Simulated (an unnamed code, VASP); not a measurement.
# TePtS in two plane-wave programs, part 3 of 3

Aim: how closely do two programs agree when they are given the same cell, functional and k mesh? The cell is taken from a series of runs on this material, whose earlier steps may have relaxed, scaled, displaced or heated it; both programs get it as it stands.

VASP 6.6.1 and the unnamed code.

So far: Set-up; VASP: zone-centre phonons, PBE, pair 1; the unnamed code: zone-centre phonons, PBE, pair 1; Comparison; the unnamed code: zone-centre phonons, PBE, pair 2; VASP: zone-centre phonons, PBE, pair 2.

## (8) VASP: zone-centre phonons, PBE, pair 3

Level of this step: PBE; plane waves and PAW (Pt, S, Te) (VASP).

Second derivatives magnify differences that forces hide, and they need a tight electronic threshold.

Input file INCAR:

```
SYSTEM = TePtS
PREC = Accurate
ENCUT = 500
EDIFF = 1E-08
NELM = 120
ISMEAR = 0
SIGMA = 0.01
LREAL = .FALSE.
ALGO = Normal
GGA = PE
NBANDS = 17
LASPH = .TRUE.
LORBIT = 11
LWAVE = .FALSE.
LCHARG = .FALSE.
ISIF = 2
LDIPOL = .TRUE.
IDIPOL = 3
DIPOL = 0.5 0.5 0.332
LVHAR = .TRUE.
IBRION = 8
GGA_COMPAT = .FALSE.
EFERMI = MIDGAP
NELMDL = -8
KPAR = 2
```

Input file POSCAR:

```
TePtS
1.0
    3.9250192467      0.0000000000      0.0000000000
   -1.9625096234      3.3991663779      0.0000000000
    0.0000000000      0.0000000000     30.0000000000
Pt S Te
1 1 1
Direct
    0.0000000000      0.0000000000      0.3346560296
    0.3333333333      0.6666666667      0.3725975782
    0.6666666667      0.3333333333      0.2894130587
```

Input file KPOINTS:

```
Automatic mesh
0
Gamma
9 9 1
0 0 0
```

Potentials, in the order of the species: Pt, S and Te (PBE family, release 64).

The run is started by

```
$ mpirun -np 2 vasp_std
```

Numbers of over 12 decimals in the logs are rounded to 6 here.

Log:

```text
[... set-up lines as in an earlier step ...]
 entering main loop
       N       E                     dE             d eps       ncg     rms          rms(c)
DAV:   1     0.166343573709E+03    0.16634E+03   -0.63689E+03   408   0.856E+02
DAV:   2     0.710268189902E+01   -0.15924E+03   -0.14946E+03   643   0.150E+02
DAV:   3    -0.146967245046E+02   -0.21799E+02   -0.21605E+02   519   0.686E+01
DAV:   4    -0.151769951288E+02   -0.48027E+00   -0.47944E+00   524   0.124E+01
[...]
DAV:  28    -0.141407117005E+02   -0.10456E-06   -0.31264E-10   434   0.926E-05    0.421E-05
DAV:  29    -0.141407117578E+02   -0.57332E-07   -0.18689E-10   381   0.707E-05    0.287E-05
DAV:  30    -0.141407117668E+02   -0.90174E-08    0.31051E-10   420   0.236E-05
   1 F= -.14140712E+02 E0= -.14140712E+02  d E =0.000000E+00
 Linear response reoptimize wavefunctions to high precision
DAV:   1    -0.141407117754E+02   -0.86063E-08    0.26805E-10   388   0.201E-05
DAV:   2    -0.141407117754E+02   -0.24556E-10    0.33501E-10   439   0.584E-06
 Linear response DOF=           6
 Linear response progress:
[...]
RMM:   8    -0.410563101427E-01    0.10778E-06    0.24318E-09  2520   0.324E-04    0.234E-04
RMM:   9    -0.410562719260E-01    0.38217E-07    0.21788E-09  2526   0.118E-04    0.107E-04
RMM:  10    -0.410562670705E-01    0.48555E-08   -0.16163E-08  2463   0.796E-05    0.126E-05
 first order change of Fermi-energy   0.20111E-03
 force on displaced ion       3 direction 1 :  -8.012  -0.000  -0.000
 Linear response progress:
  Degree of freedom:   6/  6
       N       E                     dE             d eps       ncg     rms          rms(c)
RMM:   1    -0.760940302140E-01   -0.76094E-01    0.18854E-02  1100   0.112E+00
RMM:   2    -0.724130272338E-01    0.36810E-02   -0.26942E-03   727   0.306E-01    0.222E-01
RMM:   3    -0.703358029817E-01    0.20772E-02   -0.11474E-02   758   0.391E-01    0.199E-01
RMM:   4    -0.688002134944E-01    0.15356E-02   -0.12384E-03   712   0.158E-01    0.830E-02
[...]
RMM:  25    -0.690322047641E-01   -0.11122E-07   -0.10553E-08   627   0.809E-06    0.432E-07
RMM:  26    -0.690322180417E-01   -0.13278E-07   -0.67639E-09   669   0.817E-06    0.233E-07
RMM:  27    -0.690322212392E-01   -0.31975E-08   -0.36718E-09   655   0.808E-06    0.142E-07
 first order change of Fermi-energy   0.28600E+00
 force on displaced ion       3 direction 3 :   0.000   0.000  -9.435
 Linear response finished
```

OUTCAR, selected parts (step 8):

```text
  Total       -2.0084571     -2.0084571     -0.0851601      0.0000000      0.0000000      0.0000000
  in kB       -8.0396600     -8.0396600     -0.3408877      0.0000000      0.0000000      0.0000000
  external PRESSURE =      -5.4734026 kB  Pullay stress =       0.0000000 kB

 POSITION                                       TOTAL-FORCE (eV/Angst)
 -----------------------------------------------------------------------------------
      0.00000      0.00000     10.03968         0.000000     -0.000000     -0.000215
     -0.00000      2.26611     11.17793         0.000000     -0.000000     -0.026476
      1.96251      1.13306      8.68239        -0.000000      0.000000      0.026691
 -----------------------------------------------------------------------------------
    total drift:                               -0.000000     -0.000000     -0.000158

[... 2 further parts left out ...]
```

## (9) the unnamed code: zone-centre phonons, PBE, pair 3

The same cell, functional and mesh now go to the unnamed code, which takes its cutoff from its data sets.

The cell is taken from a series of runs on this material, whose earlier steps may have relaxed, scaled, displaced or heated it; both programs get it as it stands.

Input file input.yaml:

```yaml
crystal:
  lattice:
    - [3.9250192467, 0.0, 0.0]
    - [-1.9625096234, 3.3991663779, 0.0]
    - [0.0, 0.0, 30.0]
  atoms:
    - { symbol: Pt, position: [0.0, 0.0, 0.3346560296] }
    - { symbol: S, position: [0.3333333333, 0.6666666667, 0.3725975782] }
    - { symbol: Te, position: [0.6666666667, 0.3333333333, 0.2894130587] }
  periodic: [true, true, false]
kpoints:
  mp_grid: { grid: [9, 9, 1] }
hamiltonian:
  xc: pbe
  pseudopotentials: { kind: paw, paw: { folder: soft_1 } }
scf:
  occupations: { method: fixed }
output:
  eigenvalues: true
phonons:
  method: dfpt
```

The run is started by

```
$ dft run input.yaml --threads 4 --pin off --max-ram 16384MiB --backend cpu --events-out ev --progress --plain --runs-dir out
```

Log:

```text
[...]
Crystal: 3 atoms, lattice volume = 400.254 Å³
Basis set: ecut = 420 eV, 7913 PW (Γ), exchange–correlation on 54×54×432 points (8 copies of the dense FFT grid, shifted against one another)
Bands: 24, of which v1, the nominal top of the filled ones, is band 20 counted from 1 (19 counted from 0)
Symmetry: 6 space group operations
k-points: 25 of 81 (irreducible under 2 space group operations, time reversal used)
[...]
k-point 2: bands = [... 16 lower, -7.7691, -6.3753, -6.2012, -5.5391, -4.5131, -3.3042, -0.7483, -0.6008]
  k-point 24: bands = [... 16 lower, -8.0997, -7.2124, -7.0990, -5.9068, -4.3230, -3.7837, -0.4405, 0.4496]
[...]
ASR residual: 1.643e-4 → 0.000e0 eV/Å²; symmetrization residual: 2.553e-5 eV/Å²
  ASR residual per site (eV/Å²): 1.02e-4 2.21e-5 1.64e-4
  Γ frequencies (cm⁻¹): 0.00 0.00 0.00 163.70 163.70 175.67 218.10 218.10 271.04
[...]
[key lines of the parts left out:]
SCF converged after 15 iterations
Free energy (F): -20407.594566 eV
Fermi energy:    -5.520568 eV
```

Elapsed: 64 s, on 4 threads of Arm Neoverse V1, shared host; peak memory 1.3 GiB.

## (10) Comparison

What differs besides the data sets and the points named for the pairs above, as far as they apply: the data sets hold 40 valence electrons in the unnamed code (on its PAW soft_1 files) and 22 in VASP. Total energies have different zeros and are not compared.

Both answers:

```tsv
quantity	unnamed code	VASP	difference
optical mode 1 to 2 (cm⁻¹)	163.7	163.2	+0.31 %
optical mode 3 (cm⁻¹)	175.7	175.2	+0.28 %
optical mode 4 to 5 (cm⁻¹)	218.1	216.7	+0.63 %
optical mode 6 (cm⁻¹)	271.0	271.9	-0.31 %
```

Modes are paired by rising frequency, not by their patterns, so a pair may set unlike modes beside each other; they are those without the splitting of longitudinal modes. Where the cell holds vacuum, a pressure given here is an average over it and none of the material.

## (11) Results

| Quantity | Value |
| --- | --- |
| r.m.s. difference of the optical zone-centre modes, each program's sorted by frequency (zone-centre phonons, PBE, pair 1) | 0.82 cm⁻¹ |
| difference in optical mode 4 (zone-centre phonons, PBE, pair 1) | +0.5 % |
| r.m.s. difference of the optical zone-centre modes, each program's sorted by frequency (zone-centre phonons, PBE, pair 2) | 0.82 cm⁻¹ |
| difference in optical mode 4 (zone-centre phonons, PBE, pair 2) | +0.5 % |
| r.m.s. difference of the optical zone-centre modes, each program's sorted by frequency (zone-centre phonons, PBE, pair 3) | 0.93 cm⁻¹ |
| difference in optical mode 4 to 5 (zone-centre phonons, PBE, pair 3) | +0.6 % |

What this shows: The r.m.s. difference of the optical zone-centre modes, each program's sorted by frequency is 0.82 cm⁻¹ (zone-centre phonons, PBE, pair 1). The data sets hold unlike numbers of valence electrons (40 in the unnamed code and 22 in VASP), so part of the differences may come from the potentials. Among the rows given in per cent, the largest difference of the zone-centre phonons, PBE, pair 1 pair is in optical mode 4, +0.5 %. Among the rows given in per cent, the largest difference of the zone-centre phonons, PBE, pair 2 pair is in optical mode 4, +0.5 %. Among the rows given in per cent, the largest difference of the zone-centre phonons, PBE, pair 3 pair is in optical mode 4 to 5, +0.6 %. How closely two codes agree says nothing of how well the functional describes the real material.

## A check: the dipole correction in a response run

Steps 2 and 6, named below, aren't in this part.

The input of VASP's phonon run in step 6 combines linear response (IBRION = 8) with the dipole correction (LDIPOL). VASP doesn't warn of that, but in this version the combination can spoil the modes that move atoms along the normal.

The rerun leaves the dipole correction out. Changes to INCAR:

```diff
-LDIPOL = .TRUE.
-IDIPOL = 3
-DIPOL = 0.5 0.5 0.332
-LVHAR = .TRUE.
-KPAR = 2
+KPAR = 8
```

KPAR shares the k points among the ranks. The runs side by side:

| run | LDIPOL |
| --- | --- |
| first run | on |
| rerun | off |
| finite displacements | on |

The modes in cm⁻¹, with imaginary ones negative and each column sorted, so that a row need not be the same vibration throughout:

| no. | first run | rerun | finite displacements |
| --- | --- | --- | --- |
| 1 | -3.5 | 0.0 | 0.0 |
| 2 | 0.0 | 0.0 | 0.0 |
| 3 | 0.0 | 0.0 | 0.0 |
| 4 | 162.1 | 162.2 | 162.2 |
| 5 | 164.7 | 164.7 | 164.7 |
| 6 | 175.3 | 175.9 | 175.8 |
| 7 | 207.0 | 207.1 | 207.1 |
| 8 | 233.5 | 233.6 | 233.6 |
| 9 | 274.9 | 273.7 | 273.8 |

Finite displacements (IBRION = 6) are an independent check, and do work with the dipole correction. Row by row, the rerun and that check differ by at most 0.2 cm⁻¹. Differences are taken before rounding. The first run was on 2 MPI ranks of Intel Xeon 6975P-C (Granite Rapids), shared host. The new runs used another build of VASP 6.6.1, on 8 MPI ranks of AMD EPYC (Zen 4) in a virtual machine, shared host.

Other runs of this study shared this setting, and were rerun too (modes are numbered from the lowest):

| run | quantity | first | rerun |
| --- | --- | --- | --- |
| PBE phonon run, first cell vector 4.001 Å (step 2) | mode 1 (cm⁻¹) | -3.5 | 0.0 |
|  | mode 9 (cm⁻¹) | 275.0 | 273.8 |
| PBE phonon run, first cell vector 3.925 Å (step 8) | mode 1 (cm⁻¹) | -3.3 | -0.1 |
|  | mode 9 (cm⁻¹) | 271.9 | 270.7 |

Row by row, the first run and the rerun differ by at most 3.5 cm⁻¹. The other numbers above are still those of the first settings.

[Lines on the potential files, build, host, timing and source positions are cut from VASP's logs without a mark.]

[Logs are printed without paths, hosts, clocks, repeated set-up lines and the standing remarks that a program may print on its own settings, such as how far it seeks lower states.]

[Hosts, paths, dates, database ids (printed as entryN), source tags and the programs' standing remarks are cut or masked in the printed files.]

[VASP runs that did not converge can be left out without a line of their own.]
